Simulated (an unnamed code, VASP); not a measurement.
# Na2H4Pt: VASP beside the unnamed code, part 2 of 2

Wanted: the spread between two codes on one cell, functional and k mesh. The cell is taken from a series of runs on this material, whose earlier steps may have relaxed, scaled, displaced or heated it; both programs get it as it stands.

VASP 6.6.1 and the unnamed code.

So far: The starting structure; the unnamed code: G0W0 gap, LDA.

## 3. VASP: G0W0 gap, LDA

Level of this step: G0W0 on LDA; plane waves and PAW (Na_sv_GW, H_GW, Pt_sv_GW) (VASP).

The same cell, functional (in two slightly different forms) and mesh now go to VASP, with its own data sets.

Lines of VASP's logs that name or quote its potential files are left out.

The run reads the wave functions of an earlier VASP run, which isn't shown here.

The input, INCAR:

```
SYSTEM = Na2H4Pt
PREC = Accurate
ENCUT = 400
ISMEAR = 0
SIGMA = 0.01
LREAL = .FALSE.
GGA = CA
NBANDS = 413
LASPH = .TRUE.
ALGO = EVGW0
NELMGW = 1
ENCUTGW = 150
NOMEGA = 64
PRECFOCK = Fast
NBANDSGW = 28
LWAVE = .FALSE.
LCHARG = .FALSE.
```

The input, POSCAR:

```
Na2H4Pt
1.0
   -2.6350000000      2.6350000000      3.4000000000
    2.6350000000     -2.6350000000      3.4000000000
    2.6350000000      2.6350000000     -3.4000000000
Na H Pt
2 4 1
Direct
    0.7500000000      0.2500000000      0.5000000000
    0.2500000000      0.7500000000      0.5000000000
    0.2140000000      0.2140000000      0.4280000000
    0.2140000000      0.7860000000      0.0000000000
    0.7860000000      0.7860000000      0.5720000000
    0.7860000000      0.2140000000      0.0000000000
    0.0000000000      0.0000000000      0.0000000000
```

The input, KPOINTS:

```
Automatic mesh
0
Gamma
2 2 2
0 0 0
```

PAW data sets: Na_sv_GW, H_GW and Pt_sv_GW (LDA family, release 64).

The run is started by

```console
> export OMP_NUM_THREADS=3
> mpirun -np 1 vasp_std
```

Numbers of over 12 decimals in the logs are rounded to 6 here.

What it wrote:

```text
[banner, memory and clock lines left out]
running    1 mpi-ranks, on    1 nodes
 distrk:  each k-point on    1 cores,    1 groups
 distr:  one band on    1 cores,    1 groups
 Offloading initialized ...    1 GPUs detected
 POSCAR found type information on POSCAR NaH Pt
 POSCAR found :  3 types and       7 ions
|                                                                             |
|           W    W    AA    RRRRR   N    N  II  N    N   GGGG   !!!           |
|           W    W   A  A   R    R  NN   N  II  NN   N  G    G  !!!           |
|           W    W  A    A  R    R  N N  N  II  N N  N  G       !!!           |
|           W WW W  AAAAAA  RRRRR   N  N N  II  N  N N  G  GGG   !            |
|           WW  WW  A    A  R   R   N   NN  II  N   NN  G    G                |
|           W    W  A    A  R    R  N    N  II  N    N   GGGG   !!!           |
|                                                                             |
|     The default for ENCUTGWSOFT is different in this version of VASP.       |
|     please manually set ENCUTGWSOFT =150 in the INCAR file.                 |
|                                                                             |

 LDA part: xc-table for (Slater(with rela. corr.)+CA(PZ))
 , standard interpolation
 found WAVECAR, reading the header
 POSCAR, INCAR and KPOINTS ok, starting setup
 FFT: planning ... GRIDC
 FFT: planning ... GRID_SOFT
 FFT: planning ... GRID
 reading WAVECAR
 the WAVECAR file was read successfully
 initial charge from wavefunction

 The Fermi energy was updated, please check that it is located mid-gap
 values below the HOMO (VB) or above the LUMO (CB) will cause erroneous energies
 E-fermi :   0.1390

 calculate exact exchange contribution
 the WAVEDER file was read successfully
|                                                                             |
|           W    W    AA    RRRRR   N    N  II  N    N   GGGG   !!!           |
|           W    W   A  A   R    R  NN   N  II  NN   N  G    G  !!!           |
|           W    W  A    A  R    R  N N  N  II  N N  N  G       !!!           |
|           W WW W  AAAAAA  RRRRR   N  N N  II  N  N N  G  GGG   !            |
|           WW  WW  A    A  R   R   N   NN  II  N   NN  G    G                |
|           W    W  A    A  R    R  N    N  II  N    N   GGGG   !!!           |
|                                                                             |
|     Automatic setting of frequency mesh for GW failed. Frequency mesh       |
|     properly not suitable for determining QP energies. Consider             |
|     increasing number of kpoints.                                           |
|                                                                             |

energies w=
    0.000    0.000    1.044    0.000    2.087    0.000    3.124    0.000
    4.155    0.000    5.178    0.000    6.190    0.000    7.192    0.000
    8.181    0.000    9.157    0.000   10.120    0.000   11.069    0.000
   12.006    0.000   12.931    0.000   13.844    0.000   14.746    0.000
   15.638    0.000   16.523    0.000   17.400    0.000   18.272    0.000
   19.140    0.000   20.006    0.000   20.872    0.000   21.740    0.000
   22.611    0.000   23.488    0.000   24.373    0.000   25.268    0.000
   26.176    0.000   27.101    0.000   28.044    0.000   29.009    0.000
   29.999    0.000   31.019    0.000   32.072    0.000   33.164    0.000
   34.300    0.000   35.486    0.000   36.729    0.000   38.036    0.000
   39.417    0.000   40.882    0.000   42.443    0.000   44.114    0.000
   45.912    0.000   47.856    0.000   49.970    0.000   52.284    0.000
   54.830    0.000   57.653    0.000   60.806    0.000   64.355    0.000
   68.387    0.000   73.012    0.000   78.380    0.000   84.686    0.000
   92.206    0.000  101.329    0.000  112.626    0.000  126.972    0.000
  145.781    0.000  171.487    0.000  208.676    0.000  267.138    0.000
 responsefunction array rank=     426
 LDA part: xc-table for (Slater(with rela. corr.)+CA(PZ))
 , standard interpolation

 allocating  64 responsefunctions rank=   426
 shmem allocating  64 responsefunctions rank=   426
 response function shared by NCSHMEM nodes    1
 Doing            64  frequencies on each core in blocks of            64
NQ=   1    0.0000    0.0000    0.0000,
|.........|.........|.........|.........|.........|.........|.........|.........
 performed        218000 updates of chi_q(r,r)
 total number of BLAS operations        250.82 Gflops
NQ=   2    0.5000    0.0000    0.0000,
|.........|.........|.........|.........|.........|.........|.........|.........
 performed        528000 updates of chi_q(r,r)
 total number of BLAS operations        628.98 Gflops
NQ=   3    0.5000    0.5000    0.0000,
|.........|.........|.........|.........|.........|.........|.........|.........
 performed        792000 updates of chi_q(r,r)
 total number of BLAS operations        954.17 Gflops
NQ=   4    0.5000    0.5000    0.5000,
|.........|.........|.........|.........|.........|.........|.........|.........
 performed       1010000 updates of chi_q(r,r)
 total number of BLAS operations       1271.06 Gflops
 resolving degeneracies of screened two electron integrals

 calculate QP shifts <psi_nk| G(iteration)W_0 |psi_nk>: iteration 1
 entering main loop
```

Parts of OUTCAR (step 3):

```text
ion  position               nearest neighbor table
   1  0.750  0.250  0.500-
   2  0.250  0.750  0.500-
   3  0.214  0.214  0.428-   7 1.59
   4  0.214  0.786  0.000-   7 1.59
   5  0.786  0.786  0.572-   7 1.59
   6  0.786  0.214  0.000-   7 1.59
   7  0.000  0.000  0.000-   3 1.59   4 1.59   5 1.59   6 1.59

  LATTYP: Found a body centered tetragonal cell.
 ALAT       =     5.2700000000
 C/A-ratio  =     1.2903225806

 Subroutine GETGRP returns: Found 16 space group operations
 (whereof 16 operations were pure point group operations)

The static configuration has the point symmetry D_4h.

 Found      4 irreducible k-points:

   k-points           NKPTS =      4   k-points in BZ     NKDIM =      8   number of bands    NBANDS=    413

   dimension x,y,z NGX =    36 NGY =   36 NGZ =   36
   dimension x,y,z NGXF=    72 NGYF=   72 NGZF=   72

   ENCUT  =  400.0 eV  29.40 Ry    5.42 a.u.   8.23  8.23  8.23*2*pi/ulx,y,z

   NELECT =      40.0000    total number of electrons

  energy-cutoff  :      400.00
  volume of cell :       94.43
      direct lattice vectors                 reciprocal lattice vectors
    -2.635000000  2.635000000  3.400000000     0.000000000  0.189753321  0.147058824
     2.635000000 -2.635000000  3.400000000     0.189753321  0.000000000  0.147058824
     2.635000000  2.635000000 -3.400000000     0.189753321  0.189753321  0.000000000

 k-points in reciprocal lattice and weights: Automatic mesh
   0.00000000  0.00000000  0.00000000       0.125
   0.50000000  0.00000000  0.00000000       0.500
   0.50000000  0.50000000  0.00000000       0.250
   0.50000000  0.50000000  0.50000000       0.125

 E-fermi :   0.1390

 QP shifts <psi_nk| G(iteration)W_0 |psi_nk>: iteration 1
 for sc-GW calculations column KS-energies equals QP-energies in previous step
 and V_xc(KS)=  KS-energies - (<T + V_ion + V_H > + <T+V_H+V_ion>^1  + <V_x>^1)
 k-point   1 :       0.0000    0.0000    0.0000
  band No.  KS-energies  QP-energies   sigma(KS)   V_xc(KS)     V^pw_x(r,r')   Z            occupation Imag(sigma)
    ...
     17      -1.6217      -2.9602     -20.4486     -18.6786     -23.8055       0.7562       2.0000       0.5221
     18      -1.5260      -2.8199     -18.8140     -17.1224     -21.5343       0.7649       2.0000       0.4834
     19      -1.1723      -2.7824     -13.9305     -11.8843     -15.5853       0.7869       2.0000       0.3446
     20      -1.1723      -2.7824     -13.9305     -11.8843     -15.5853       0.7869       2.0000       0.3446
     21       5.3705       6.4401      -8.1960      -9.4948      -4.6040       0.8236       0.0000      -0.3720
     22       5.5611       6.6591      -7.6128      -8.9482      -4.1935       0.8222       0.0000      -0.4367
     23       6.3760       7.6317     -12.5036     -14.0686      -9.1400       0.8023       0.0000      -0.4304
     24       7.1110       8.3284      -8.7569     -10.2442      -5.3733       0.8185       0.0000      -0.4023
    ...

 k-point   2 :       0.5000    0.0000    0.0000
  band No.  KS-energies  QP-energies   sigma(KS)   V_xc(KS)     V^pw_x(r,r')   Z            occupation Imag(sigma)
    ...
     17      -1.6475      -2.9764     -20.0181     -18.2642     -23.2279       0.7577       2.0000       0.5146
     18      -1.5005      -2.8281     -20.8020     -19.0481     -24.1903       0.7570       2.0000       0.5168
     19      -1.1633      -2.7760     -14.0261     -11.9806     -15.7174       0.7884       2.0000       0.3470
     20      -1.0658      -2.3585     -19.3469     -17.6584     -22.0369       0.7656       2.0000       0.4547
     21       3.5453       4.4650      -8.1995      -9.3194      -5.1887       0.8213       0.0000      -0.3354
     22       4.9359       6.0801     -11.0952     -12.5069      -8.0062       0.8105       0.0000      -0.3633
     23       5.8210       7.0391      -8.6920     -10.1724      -5.1989       0.8228       0.0000      -0.3793
     24       6.5075       7.5343      -6.6229      -7.8656      -3.0511       0.8263       0.0000      -0.4128
    ...

 k-point   3 :       0.5000    0.5000    0.0000
  band No.  KS-energies  QP-energies   sigma(KS)   V_xc(KS)     V^pw_x(r,r')   Z            occupation Imag(sigma)
    ...
     17      -1.7572      -3.0944     -19.9330     -18.1643     -23.2097       0.7560       2.0000       0.5260
     18      -1.6488      -3.2560     -13.6597     -11.6236     -15.3814       0.7894       2.0000       0.3594
     19      -1.3824      -2.7026     -21.1380     -19.3958     -24.5644       0.7577       2.0000       0.5131
     20      -1.1694      -2.4542     -18.3205     -16.6478     -20.7543       0.7681       2.0000       0.4406
     21       3.1617       4.1243     -10.3804     -11.5568      -7.6554       0.8182       0.0000      -0.3021
     22       3.3098       4.2864      -7.4370      -8.6221      -4.3972       0.8241       0.0000      -0.3370
     23       6.2630       7.4870      -8.9255     -10.4113      -5.6169       0.8238       0.0000      -0.4098
     24       7.4994       8.6483      -8.8773     -10.2890      -5.1368       0.8138       0.0000      -0.4248
    ...

 k-point   4 :       0.5000    0.5000    0.5000
  band No.  KS-energies  QP-energies   sigma(KS)   V_xc(KS)     V^pw_x(r,r')   Z            occupation Imag(sigma)
    ...
     17      -1.8917      -3.5296     -13.5347     -11.4482     -15.3536       0.7850       2.0000       0.3816
     18      -1.3874      -2.7072     -21.1270     -19.3830     -24.5522       0.7568       2.0000       0.5134
     19      -1.3874      -2.7072     -21.1270     -19.3830     -24.5522       0.7568       2.0000       0.5134
     20      -0.8640      -2.1522     -18.5483     -16.8747     -20.8915       0.7697       2.0000       0.4252
     21       1.1420       2.0382      -7.1122      -8.1943      -4.2983       0.8282       0.0000      -0.2827
     22       3.7122       4.6221      -7.7505      -8.8492      -4.7048       0.8281       0.0000      -0.3346
     23       5.3419       6.5676      -9.1987     -10.6872      -6.0198       0.8235       0.0000      -0.3452
     24       7.3992       8.7027     -13.4040     -15.0371      -9.8477       0.7982       0.0000      -0.4952
    ...
```

## 4. Comparison

Known differences besides the potentials themselves: the two LDA forms differ slightly; fixed occupations in the unnamed code, narrow Gaussian smearing in VASP; the cutoff is 420 eV in the unnamed code and 400 eV in VASP; VASP's log shows a relativistic correction to its local exchange, the unnamed code's none; the unnamed code integrates over frequency by contour deformation, VASP on a grid of NOMEGA points; the unnamed code's G0W0 levels solve the quasiparticle equation, VASP's are linearised. Total energies have different zeros and are not compared.

The two programs side by side:

```csv
quantity,unnamed code,VASP,difference
G0W0 gap on the mesh (eV),3.67,4.19,-0.52
Kohn-Sham gap under it (eV),2.01,2.01,0.00
```

VASP's log warns that its frequency grid doesn't suit quasiparticle energies on this mesh.

## 5. What came out

- difference in G0W0 gap on the mesh (G0W0 gap, LDA): -0.52 eV

**Reading.** The difference in G0W0 gap on the mesh is -0.52 eV (G0W0 gap, LDA). What causes the difference of the G0W0 gap, LDA pair stays open here. Such differences can come from data sets, numerical settings and the points named under the comparisons, not from the functional's error against experiment.

## Correction: the frequency grid was too coarse

The log of VASP's run of step 3 holds a warning that should have been acted on:

```text
 -----------------------------------------------------------------------------
|                                                                             |
|           W    W    AA    RRRRR   N    N  II  N    N   GGGG   !!!           |
|           W    W   A  A   R    R  NN   N  II  NN   N  G    G  !!!           |
|           W    W  A    A  R    R  N N  N  II  N N  N  G       !!!           |
|           W WW W  AAAAAA  RRRRR   N  N N  II  N  N N  G  GGG   !            |
|           WW  WW  A    A  R   R   N   NN  II  N   NN  G    G                |
|           W    W  A    A  R    R  N    N  II  N    N   GGGG   !!!           |
|                                                                             |
|     Automatic setting of frequency mesh for GW failed. Frequency mesh       |
|     properly not suitable for determining QP energies. Consider             |
|     increasing number of kpoints.                                           |
|                                                                             |
 -----------------------------------------------------------------------------
```

With NOMEGA = 64 and the range left to VASP, the grid reaches 267 eV, and near 10 eV its points lie 0.96 eV apart. Its first step, 1.04 eV, is too large beside a starting gap of 2.01 eV. The warning suggests more k points, but the grid itself can be refined on the same mesh. Unless CSHIFT is set, fewer frequencies also mean a wider broadening of the response, and a wide broadening shifts the quasiparticle levels.

The cure is more frequencies, with the end of the grid's dense part (OMEGAMAX) set by hand. CSHIFT is fixed as well, or the broadening would change with every grid. After a fresh ground state and empty bands, the GW step runs with these changes:

```diff
-NOMEGA = 64
+NOMEGA = 384
+MAXMEM = 1400
+OMEGAMAX = 30
+CSHIFT = 0.2
```

MAXMEM only caps each rank's memory. Started by `mpirun -np 7 vasp_std`, it gives these band edges in OUTCAR:

```text
 k-point   4 :       0.5000    0.5000    0.5000
  band No.  KS-energies  QP-energies   sigma(KS)   V_xc(KS)     V^pw_x(r,r')   Z            occupation Imag(sigma)
    ...
     20      -0.8639      -1.9341     -18.3419     -16.8744     -20.8915       0.7292       2.0000       0.0460
     21       1.1420       1.8243      -7.3202      -8.1943      -4.2983       0.7806       0.0000      -0.0459
```

One finer run alone wouldn't show convergence, so it is part of a series:

| run | NOMEGA | OMEGAMAX (eV) | CSHIFT (eV) | spacing near 10 eV (eV) | grid warning | gap (eV) |
| --- | --- | --- | --- | --- | --- | --- |
| first run | 64 | default | default | 0.96 | yes | 4.190 |
| the same again | 64 | default | default | 0.96 | yes | 4.191 |
| test | 192 | 30 | 0.4 | 0.30 | no | 3.778 |
| test | 192 | 30 | 0.2 | 0.30 | no | 3.746 |
| rerun | 384 | 30 | 0.2 | 0.15 | no | 3.758 |

Doubling the grid from 192 to 384 points moves the gap by 12 meV, and the warning is gone. Halving the broadening from 0.4 to 0.2 eV moves it by 32 meV. That leaves about 0.04 eV of doubt from the frequency integration. The first run was on 1 × NVIDIA H100 80GB HBM3 (shared with other runs) with 1 MPI rank × 3 threads of AMD EPYC 7R13 (Zen 3), shared host. The new runs used another build of VASP 6.6.1, on 7 MPI ranks of AMD EPYC (Zen 4) in a virtual machine, shared host.

The quasiparticle gap on this mesh is 3.76 eV, not 4.19 eV: the first grid put it 0.43 eV (11 %) too high. The GW correction to the starting gap is +1.75 eV in place of +2.18 eV. Anything else that rests on VASP's first quasiparticle levels still carries the first grid's error. The reruns keep the bands, response cutoff and k mesh of the first, so they say nothing about convergence in those.

Beside the unnamed code, whose run is unchanged:

| quantity (eV) | unnamed code | VASP, first | VASP, rerun | difference, first | difference, rerun |
| --- | --- | --- | --- | --- | --- |
| G0W0 gap | 3.67 | 4.19 | 3.76 | -0.52 | -0.09 |

The two programs' G0W0 gaps were 0.52 eV apart, and now are 0.09 eV apart. Most of the first difference came from VASP's frequency grid.

[Lines on the potential files, build, host, timing and source positions are cut from VASP's logs without a mark.]

[Logs are printed without paths, hosts, clocks, repeated set-up lines and the standing remarks that a program may print on its own settings, such as how far it seeks lower states.]

[Hosts, paths, dates, database ids (printed as entryN), source tags and the programs' standing remarks are cut or masked in the printed files.]

[VASP runs that did not converge can be left out without a line of their own.]
